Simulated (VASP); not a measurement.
# Vibrations of GaAs: a test of the settings, part 2 of 2

Aim: test the modes of GaAs against the numerical settings. The starting structure is a measured crystal structure from the Crystallography Open Database.

VASP 6.6.1.

Results so far: reference T2 270.0 cm⁻¹.

## 3. Modes with a 4×4×4 mesh

Level of this step: LDA; plane waves and PAW (As, Ga_d) (VASP).

Against step 2 the input has a 4×4×4 mesh.

The input, INCAR:

```
SYSTEM = GaAs
PREC = Accurate
ENCUT = 450
EDIFF = 1E-08
NELM = 100
ISMEAR = 0
SIGMA = 0.03
LREAL = .FALSE.
ALGO = Normal
GGA = CA
NBANDS = 15
LORBIT = 11
LWAVE = .FALSE.
LCHARG = .FALSE.
KPAR = 2
IBRION = 8
LEPSILON = .TRUE.
ISIF = 2
```

The input, POSCAR:

```
GaAs
1.0
    0.0000000000      2.8043737844      2.8043737844
    2.8043737844      0.0000000000      2.8043737844
    2.8043737844      2.8043737844      0.0000000000
As Ga
1 1
Direct
    0.7500000000      0.7500000000      0.7500000000
    0.0000000000      0.0000000000      0.0000000000
```

The input, KPOINTS:

```
Automatic mesh
0
Gamma
4 4 4
0 0 0
```

Potentials, in the order of the species: As and Ga_d (LDA family, release 64).

Command:

```sh
mpirun -np 2 vasp_std
```

Log:

```text
[... set-up lines as in an earlier step ...]
 entering main loop
       N       E                     dE             d eps       ncg     rms          rms(c)
DAV:   1     0.799817504641E+02    0.79982E+02   -0.84831E+03   240   0.156E+03
DAV:   2    -0.325867691523E+01   -0.83240E+02   -0.80566E+02   247   0.296E+02
DAV:   3    -0.962909087021E+01   -0.63704E+01   -0.63433E+01   310   0.692E+01
DAV:   4    -0.971717008495E+01   -0.88079E-01   -0.88063E-01   261   0.929E+00
[...]
DAV:  11    -0.944918864238E+01   -0.66589E-05   -0.83842E-06   289   0.467E-02    0.272E-03
DAV:  12    -0.944918847975E+01    0.16263E-06   -0.62393E-07   315   0.112E-02    0.213E-03
DAV:  13    -0.944918848432E+01   -0.45702E-08   -0.99209E-08   310   0.241E-03
   1 F= -.94491885E+01 E0= -.94491885E+01  d E =-.287356E-21
 Linear response reoptimize wavefunctions to high precision
DAV:   1    -0.944918848438E+01   -0.62755E-10   -0.15996E-09   264   0.356E-04
DAV:   2    -0.944918848445E+01   -0.64574E-10   -0.23004E-10   197   0.149E-04
 Linear response G [H, r] |phi>, progress :
  Direction:   1
[...]
RMM:   9    -0.449454111435E-01   -0.95334E-08   -0.80501E-08  1108   0.227E-04    0.139E-05
 first order change of Fermi-energy  -0.72219E+00
 force on displaced ion       1 direction 1 :  -9.842  -0.000  -0.000
 Born effective charge ion    1 direction 1 :  -5.604   0.000   0.000
 Linear response progress:
  Degree of freedom:   2/  2
       N       E                     dE             d eps       ncg     rms          rms(c)
RMM:   1    -0.167168808185E+00   -0.16717E+00    0.12030E-01   686   0.859E+00
RMM:   2    -0.165751302333E+00    0.14175E-02   -0.25218E-02   985   0.126E+00    0.451E-02
RMM:   3    -0.165663574371E+00    0.87728E-04   -0.37213E-03  1028   0.401E-01    0.281E-02
RMM:   4    -0.165555139460E+00    0.10843E-03   -0.23834E-03  1104   0.193E-01    0.103E-02
[...]
RMM:  17    -0.165530468565E+00    0.58065E-07   -0.26743E-07   931   0.689E-05    0.279E-07
RMM:  18    -0.165530443699E+00    0.24867E-07   -0.99894E-08   822   0.669E-05    0.228E-07
RMM:  19    -0.165530442195E+00    0.15041E-08   -0.79627E-08   808   0.660E-05    0.181E-07
 first order change of Fermi-energy   0.73123E+00
 force on displaced ion       2 direction 1 :  -9.826   0.000   0.000
 Born effective charge ion    2 direction 1 :   1.849   0.000   0.000
 Born effective charges drift removed
 Linear response finished
```

It took 54 s on 2 MPI ranks of Intel Xeon 6975P-C (Granite Rapids), shared host; peak memory 0.33 GiB.

OUTCAR, selected parts (step 3):

```text
  Total        0.0744119      0.0744119      0.0744119      0.0000000      0.0000000      0.0000000
  in kB        2.7028073      2.7028073      2.7028073      0.0000000      0.0000000      0.0000000
  external PRESSURE =       2.7028073 kB  Pullay stress =       0.0000000 kB

 POSITION                                       TOTAL-FORCE (eV/Angst)
 -----------------------------------------------------------------------------------
      4.20656      4.20656      4.20656         0.000000      0.000000      0.000000
      0.00000      0.00000      0.00000        -0.000000     -0.000000     -0.000000
 -----------------------------------------------------------------------------------
    total drift:                               -0.000001     -0.000001     -0.000001

 MACROSCOPIC STATIC DIELECTRIC TENSOR (including local field effects in DFT)
 ------------------------------------------------------
         160.615518    -0.000000     0.000000
           0.000000   160.615518     0.000000
           0.000000     0.000000   160.615518
 ------------------------------------------------------

 MACROSCOPIC STATIC DIELECTRIC TENSOR IONIC CONTRIBUTION
 ------------------------------------------------------
           5.813602     0.000000    -0.000000
           0.000000     5.813602     0.000000
          -0.000000     0.000000     5.813602
 ------------------------------------------------------

[... 1 part as in an earlier step ...]

[... 1 further part left out ...]
```

With a 4×4×4 mesh the mode is T2 272.1 cm⁻¹, +2.1 cm⁻¹ from the reference.

## 4. Modes with a cutoff of 280 eV

Against step 2 the input has ENCUT = 280.

INCAR: that of step 3 with these lines changed.

```diff
@@ -2,3 +2,3 @@
 PREC = Accurate
-ENCUT = 450
+ENCUT = 280
 EDIFF = 1E-08
```

POSCAR is that of step 3.

The input, KPOINTS:

```
Automatic mesh
0
Gamma
6 6 6
0 0 0
```

Command:

```sh
mpirun -np 2 vasp_std
```

Log:

```text
[... set-up lines as in an earlier step ...]
 entering main loop
       N       E                     dE             d eps       ncg     rms          rms(c)
DAV:   1     0.633798740761E+02    0.63380E+02   -0.68024E+03   480   0.121E+03
DAV:   2    -0.539677314764E+01   -0.68777E+02   -0.66369E+02   564   0.234E+02
DAV:   3    -0.979602303553E+01   -0.43992E+01   -0.43915E+01   543   0.557E+01
DAV:   4    -0.985214726186E+01   -0.56124E-01   -0.56113E-01   620   0.699E+00
[...]
DAV:  11    -0.961286786821E+01   -0.50812E-05   -0.68105E-06   550   0.401E-02    0.263E-03
DAV:  12    -0.961286775487E+01    0.11334E-06   -0.48966E-07   736   0.973E-03    0.193E-03
DAV:  13    -0.961286775667E+01   -0.18026E-08   -0.67022E-08   564   0.217E-03
   1 F= -.96128678E+01 E0= -.96128678E+01  d E =-.430590E-11
 Linear response reoptimize wavefunctions to high precision
DAV:   1    -0.961286775658E+01    0.90949E-10   -0.15889E-09   538   0.323E-04
DAV:   2    -0.961286775661E+01   -0.28194E-10   -0.14840E-10   303   0.123E-04
 Linear response G [H, r] |phi>, progress :
  Direction:   1
[...]
RMM:  10    -0.445033615745E-01   -0.74218E-08   -0.55124E-09  2762   0.852E-05    0.339E-06
 first order change of Fermi-energy  -0.35740E+00
 force on displaced ion       1 direction 1 :  -9.704   0.000   0.000
 Born effective charge ion    1 direction 1 :  -3.063   0.000   0.000
 Linear response progress:
  Degree of freedom:   2/  2
       N       E                     dE             d eps       ncg     rms          rms(c)
RMM:   1    -0.167466508520E+00   -0.16747E+00    0.88366E-02  1744   0.823E+00
RMM:   2    -0.165552131598E+00    0.19144E-02   -0.24602E-02  2589   0.125E+00    0.446E-02
RMM:   3    -0.165695168416E+00   -0.14304E-03   -0.28490E-03  2694   0.333E-01    0.281E-02
RMM:   4    -0.165530965539E+00    0.16420E-03   -0.13050E-03  2842   0.134E-01    0.723E-03
[...]
RMM:  15    -0.165511068320E+00    0.30802E-07   -0.47892E-07  2822   0.384E-05    0.242E-07
RMM:  16    -0.165511053017E+00    0.15303E-07   -0.13158E-07  2692   0.328E-05    0.208E-07
RMM:  17    -0.165511094023E+00   -0.41006E-07   -0.15971E-07  2094   0.300E-05    0.566E-08
 first order change of Fermi-energy   0.36152E+00
 force on displaced ion       2 direction 1 :  -9.742  -0.000  -0.000
 Born effective charge ion    2 direction 1 :   2.019   0.000   0.000
 Born effective charges drift removed
 Linear response finished
```

Elapsed: 43 s, on 2 MPI ranks; peak memory 0.31 GiB; 83 s of CPU time.

OUTCAR, selected parts (step 4):

```text
  Total       -0.1259412     -0.1259412     -0.1259412      0.0000000      0.0000000      0.0000000
  in kB       -4.5744690     -4.5744690     -4.5744690      0.0000000      0.0000000      0.0000000
  external PRESSURE =      -4.5744690 kB  Pullay stress =       0.0000000 kB

 POSITION                                       TOTAL-FORCE (eV/Angst)
 -----------------------------------------------------------------------------------
      4.20656      4.20656      4.20656         0.000000      0.000000      0.000000
      0.00000      0.00000      0.00000        -0.000000     -0.000000     -0.000000
 -----------------------------------------------------------------------------------
    total drift:                               -0.000003     -0.000003     -0.000002

 MACROSCOPIC STATIC DIELECTRIC TENSOR (including local field effects in DFT)
 ------------------------------------------------------
          55.190738     0.000000    -0.000000
          -0.000000    55.190738    -0.000000
          -0.000000     0.000000    55.190738
 ------------------------------------------------------

 MACROSCOPIC STATIC DIELECTRIC TENSOR IONIC CONTRIBUTION
 ------------------------------------------------------
           2.737332    -0.000000     0.000000
          -0.000000     2.737332     0.000000
           0.000000     0.000000     2.737332
 ------------------------------------------------------

[... 1 part as in an earlier step ...]

[... 1 further part left out ...]
```

With a cutoff of 280 eV the mode is T2 270.6 cm⁻¹, +0.6 cm⁻¹ from the reference.

## 5. Modes with an 8×8×8 mesh

Against step 2 the input has an 8×8×8 mesh.

INCAR: that of step 4 with these lines changed.

```diff
@@ -2,3 +2,3 @@
 PREC = Accurate
-ENCUT = 280
+ENCUT = 450
 EDIFF = 1E-08
```

POSCAR is that of step 4.

The input, KPOINTS:

```
Automatic mesh
0
Gamma
8 8 8
0 0 0
```

Command:

```sh
mpirun -np 2 vasp_std
```

Log:

```text
[... set-up lines as in an earlier step ...]
 entering main loop
       N       E                     dE             d eps       ncg     rms          rms(c)
DAV:   1     0.776799792529E+02    0.77680E+02   -0.84208E+03   878   0.152E+03
DAV:   2    -0.365352801775E+01   -0.81334E+02   -0.78098E+02   975   0.301E+02
DAV:   3    -0.977902402067E+01   -0.61255E+01   -0.61057E+01  1073   0.673E+01
DAV:   4    -0.987041755370E+01   -0.91394E-01   -0.91381E-01  1038   0.924E+00
[...]
DAV:  11    -0.963656760111E+01   -0.48477E-05   -0.66847E-06   982   0.406E-02    0.246E-03
DAV:  12    -0.963656748469E+01    0.11642E-06   -0.48688E-07  1286   0.995E-03    0.194E-03
DAV:  13    -0.963656748590E+01   -0.12137E-08   -0.68954E-08  1066   0.210E-03
   1 F= -.96365675E+01 E0= -.96365675E+01  d E =-.784169E-12
 Linear response reoptimize wavefunctions to high precision
DAV:   1    -0.963656748603E+01   -0.12915E-09   -0.12223E-09   908   0.291E-04
DAV:   2    -0.963656748609E+01   -0.55934E-10   -0.10299E-10   659   0.104E-04
 Linear response G [H, r] |phi>, progress :
  Direction:   1
[...]
RMM:  11    -0.445253909365E-01    0.93597E-08    0.10332E-09  5734   0.358E-05    0.145E-06
 first order change of Fermi-energy   0.30765E-01
 force on displaced ion       1 direction 1 :  -9.658   0.000   0.000
 Born effective charge ion    1 direction 1 :  -2.410   0.000   0.000
 Linear response progress:
  Degree of freedom:   2/  2
       N       E                     dE             d eps       ncg     rms          rms(c)
RMM:   1    -0.167291773808E+00   -0.16729E+00    0.10551E-01  3604   0.850E+00
RMM:   2    -0.165587863118E+00    0.17039E-02   -0.25313E-02  5385   0.133E+00    0.442E-02
RMM:   3    -0.165768831507E+00   -0.18097E-03   -0.35377E-03  5658   0.398E-01    0.279E-02
RMM:   4    -0.165637155121E+00    0.13168E-03   -0.17083E-03  5968   0.171E-01    0.911E-03
[...]
RMM:  14    -0.165613798548E+00    0.39247E-07   -0.30849E-07  5468   0.320E-05    0.353E-07
RMM:  15    -0.165613749957E+00    0.48590E-07   -0.15045E-07  5348   0.200E-05    0.252E-07
RMM:  16    -0.165613798228E+00   -0.48271E-07   -0.10678E-07  3995   0.142E-05    0.751E-08
 first order change of Fermi-energy  -0.30509E-01
 force on displaced ion       2 direction 1 :  -9.640   0.000   0.000
 Born effective charge ion    2 direction 1 :   2.043   0.000   0.000
 Born effective charges drift removed
 Linear response finished
```

It took 3.5 min on 2 MPI ranks; peak memory 0.5 GiB.

OUTCAR, selected parts (step 5):

```text
  Total       -0.0021228     -0.0021228     -0.0021228     -0.0000000      0.0000000      0.0000000
  in kB       -0.0771053     -0.0771053     -0.0771053     -0.0000000      0.0000000      0.0000000
  external PRESSURE =      -0.0771053 kB  Pullay stress =       0.0000000 kB

 MACROSCOPIC STATIC DIELECTRIC TENSOR (including local field effects in DFT)
 ------------------------------------------------------
          30.547934    -0.000000    -0.000000
           0.000000    30.547934    -0.000000
          -0.000000     0.000000    30.547934
 ------------------------------------------------------

 MACROSCOPIC STATIC DIELECTRIC TENSOR IONIC CONTRIBUTION
 ------------------------------------------------------
           2.117620    -0.000000    -0.000000
          -0.000000     2.117620    -0.000000
          -0.000000    -0.000000     2.117620
 ------------------------------------------------------

[... 2 parts as in an earlier step ...]

[... 1 further part left out ...]
```

With an 8×8×8 mesh the mode is T2 269.5 cm⁻¹, -0.5 cm⁻¹ from the reference.

## 6. Modes with finite displacements

Against step 2 the input has IBRION = 6, NFREE = 2, POTIM = 0.015 and no LEPSILON (also changed: NSW).

INCAR: that of step 5 with these lines changed.

```diff
@@ -15,4 +15,6 @@
 KPAR = 2
-IBRION = 8
-LEPSILON = .TRUE.
+IBRION = 6
+NFREE = 2
+POTIM = 0.015
+NSW = 1
 ISIF = 2
```

POSCAR is that of step 5.

The input, KPOINTS:

```
Automatic mesh
0
Gamma
6 6 6
0 0 0
```

Command:

```sh
mpirun -np 2 vasp_std
```

Log:

```text
[... set-up lines as in an earlier step ...]
 entering main loop
       N       E                     dE             d eps       ncg     rms          rms(c)
[... 13 cycles as in an earlier step ...]
   1 F= -.96145881E+01 E0= -.96145881E+01  d E =-.108533E-11
[...]
2 F= -.96134982E+01 E0= -.96134982E+01  d E =-.376800E-16
[...]
3 F= -.96134982E+01 E0= -.96134982E+01  d E =-.435955E-15
[...]
4 F= -.96135030E+01 E0= -.96135030E+01  d E =-.532880E-15
[...]
5 F= -.96135030E+01 E0= -.96135030E+01  d E =-.536855E-15
 Finite differences progress:
  Degree of freedom:   2/  2
  Displacement:        2/  2
  Total:               4/  4
```

Elapsed: 28 s, on 2 MPI ranks; peak memory 0.32 GiB; 53 s of CPU time.

OUTCAR, selected parts (step 6):

```text
  Total       -0.0027951     -0.0003278     -0.0003278      0.0000000      0.1131243      0.0000000
  in kB       -0.1015239     -0.0119068     -0.0119068      0.0000000      4.1089320      0.0000000
  external PRESSURE =      -0.0417791 kB  Pullay stress =       0.0000000 kB

 POSITION                                       TOTAL-FORCE (eV/Angst)
 -----------------------------------------------------------------------------------
      4.20656      4.20656      4.20656        -0.145084      0.000000      0.000000
     -0.01500      0.00000      0.00000         0.145084      0.000000      0.000000
 -----------------------------------------------------------------------------------
    total drift:                               -0.000666     -0.000001     -0.000001

  FREE ENERGIE OF THE ION-ELECTRON SYSTEM (eV)
  ---------------------------------------------------
  free  energy   TOTEN  =        -9.6135030153 eV

  energy  without entropy=       -9.6135030153  energy(sigma->0) =       -9.61350302

[... 2 parts as in an earlier step ...]

[... 1 further part left out ...]
[key lines of the parts left out:]
E-fermi :   4.2408
```

The last energy, forces and stress in OUTCAR belong to the last displaced cell, not to that of POSCAR.

With finite displacements the mode is T2 270.0 cm⁻¹, as with the reference.

## 7. Comparison

```csv
run,T2,method,core minutes
reference,270.0,perturbation theory,4.6
a 4×4×4 mesh,272.1,perturbation theory,1.8
a cutoff of 280 eV,270.6,perturbation theory,1.43
an 8×8×8 mesh,269.5,perturbation theory,7.04
finite displacements,270.0,finite displacements,0.933
```

Modes are in cm⁻¹, degenerate ones as one, matched between runs by symmetry and order. A number in brackets counts the listed modes of one symmetry from the lowest. The symmetry labels come from an automatic analysis and can be wrong where levels nearly coincide. Core minutes are wall time times ranks of the run shown, on a shared host.

## 8. Outcome

```yaml
t2_reference: 270.0 cm⁻¹
t2_a_4x4x4_mesh: 272.1 cm⁻¹
t2_a_cutoff_of_280_ev: 270.6 cm⁻¹
t2_an_8x8x8_mesh: 269.5 cm⁻¹
t2_finite_displacements: 270.0 cm⁻¹
```

What this shows: The largest change comes with a 4×4×4 mesh: +2.1 cm⁻¹ in T2. On finer settings the modes change by up to -0.5 cm⁻¹ in T2 with an 8×8×8 mesh. Other changes move the modes by more: +2.1 cm⁻¹ in T2 with a 4×4×4 mesh. The dielectric constants and Born charges in the logs aren't compared here; at a small gap they can be far off, and in a run without a gap they mean nothing. The frequencies are harmonic, and the splitting of polar modes by their long-range field is left out. Further runs on this material are not shown.

## Going back: too coarse a k mesh for the dielectric tensor

The dielectric tensor of the phonon run in step 3 comes from a 4×4×4 mesh. It converges far more slowly with the k mesh than the energy does, because the transitions with the least energy weigh most and often lie in a small part of the zone. VASP doesn't warn of that, so only denser meshes can show it.

The rerun has a denser mesh (without the modes, to save time). Changes to INCAR:

```diff
-KPAR = 2
-IBRION = 8
```

KPOINTS:

```
Automatic mesh
0
Gamma
48 48 48
0 0 0
```

VASP rounds the bands to 16 for these ranks. The runs side by side:

| run | k mesh | ε∞ xx | wall time |
| --- | --- | --- | --- |
| first run | 4×4×4 | 160.616 | 54 s |
| the same again | 4×4×4 | 160.616 | 8.5 s (on 32 ranks) |
| test | 6×6×6 | 55.059 | 7.8 s (on 32 ranks) |
| test | 8×8×8 | 30.548 | 13 s (on 32 ranks) |
| test | 12×12×12 | 18.243 | 32 s (on 32 ranks) |
| test | 16×16×16 | 15.436 | 88 s (on 32 ranks) |
| test | 24×24×24 | 14.169 | 4.3 min (on 32 ranks) |
| test | 32×32×32 | 13.927 | 11 min (on 32 ranks) |
| rerun | 48×48×48 | 13.842 | 73 min |

The last step of the series changes these results by at most 0.086 in ε∞, which is about how well the rerun is converged in this setting. The first run was on 2 MPI ranks of Intel Xeon 6975P-C (Granite Rapids), shared host. The new runs used another build of VASP 6.6.1, and the rerun was on 8 MPI ranks of AMD EPYC (Zen 4) in a virtual machine, shared host.

The same test was made on these other runs of the study:

| run | quantity | first | rerun | wall time, on various hosts |
| --- | --- | --- | --- | --- |
| LDA phonon run, 6×6×6 mesh (step 4), rerun on 48×48×48 | ε∞ xx | 55.191 | 13.844 | 43 s (2 ranks) → 43 min (8 ranks) |
| LDA phonon run, 8×8×8 mesh (step 5), rerun on 48×48×48 | ε∞ xx | 30.548 | 13.842 | 3.5 min (2 ranks) → 61 min (8 ranks) |

ε∞ xx goes from 160.616 to 13.842 (-91.4 %). These values supersede the first ones. Other numbers and conclusions that rest on the first run may be off too.

[Lines on the potential files, build, host, timing and source positions are cut from VASP's logs without a mark.]

[Logs are printed without paths, hosts, clocks, repeated set-up lines and the standing remarks that a program may print on its own settings, such as how far it seeks lower states.]

[Hosts, paths, dates, database ids (printed as entryN), source tags and the programs' standing remarks are cut or masked in the printed files.]
